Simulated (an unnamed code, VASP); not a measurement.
## MgO: VASP beside the unnamed code

File INCAR:

```
SYSTEM = MgO
PREC = Accurate
ENCUT = 600
EDIFF = 1E-6
ISMEAR = 0
SIGMA = 0.05
LREAL = .FALSE.
LASPH = .TRUE.
NELM = 120
ALGO = Normal
ISIF = 2
LWAVE = .FALSE.
LCHARG = .FALSE.
GGA = CA
NBANDS = 15
GGA_COMPAT = .FALSE.
```

KPOINTS

```
regular mesh
0
G
  9 9 8
  0 0 0
```

POSCAR

```
MgO
1.0
    3.0261615305      0.0000000000      0.0000000000
   -1.5130807653      2.6207327614      0.0000000000
    0.0000000000      0.0000000000      2.7198752000
Mg O
1 1
Direct
    0.0000000000      0.0000000000      0.0000000000
    0.3333333333      0.6666666667      0.5000000000
```

Input for the unnamed code:

```yaml
crystal:
  lattice:
    - [3.0261615305, 0.0, 0.0]
    - [-1.5130807653, 2.6207327614, 0.0]
    - [0.0, 0.0, 2.7198752]
  atoms:
    - { symbol: Mg, position: [0.0, 0.0, 0.0] }
    - { symbol: O, position: [0.3333333333, 0.6666666667, 0.5] }
basis:
  ecutwfc: 420
kpoints:
  mp_grid: { grid: [9, 9, 8] }
hamiltonian:
  xc: lda
scf:
  occupations: { method: gaussian, width: 0.05 }
output:
  forces: true
  stress: true
  eigenvalues: true
```

Change from the starting cell: strain +0.030 along x and y, +0.015 along z, atoms carried along.

Alike in both runs: task single point; functional LDA; k mesh 9 × 9 × 8; occupations gaussian, width 0.05 eV; no spin polarisation.

|  | VASP | unnamed code |
| --- | --- | --- |
| version | VASP 6.6.1 | unnamed code |
| potentials or method | VASP PAW LDA potentials, release 64 (Mg_sv, O), cutoff 600 eV | scalar-relativistic, plane waves, PAW |
| valence electrons in the cell | 16 | 16 |

The unnamed code gave:

- gap on the k mesh at the Fermi level (eV): 2.35
- least direct gap on the mesh (eV): 2.71

**Question.** What did VASP give for the same quantities?

**Answer.** gap on the k mesh at the Fermi level (eV): 2.37; least direct gap on the mesh (eV): 2.73.

LDA's correlation is that of Perdew and Zunger in VASP and of Perdew and Wang (1992) in the unnamed code.

Noted on VASP's run: the cutoff is short for stress, so the pressure is rough.

A second look at the settings:

A setting needs another look in the VASP run above. ENCUT = 600 eV leaves little margin over the default cutoff (ENMAX) of the Mg_sv potential. An incomplete basis shows most in the stress, where it acts as a false pressure (Pulay stress), and so also in a relaxed cell. The usual choice for stresses is about 1.3 times the largest ENMAX.

The run was repeated with this line in the INCAR, and nothing else changed:

```
ENCUT = 650
```

|  | first run | second run |
| --- | --- | --- |
| pressure (GPa) | -16.62 | -16.93 |
| gap on the k mesh (eV) | 2.37 | 2.37 |

With the change the pressure falls by 0.31 GPa. As far as this setting goes, the second run's values are the better ones. The other settings and the input cell are as before, and weren't tested.

Both runs used VASP 6.6.1, the later one in a build with local bug fixes that don't change this comparison.

Launch command of the VASP run:

```sh
cat potpaw_LDA.64/Mg_sv/POTCAR potpaw_LDA.64/O/POTCAR > POTCAR
mpirun -np 1 vasp_std > vasp.out
```
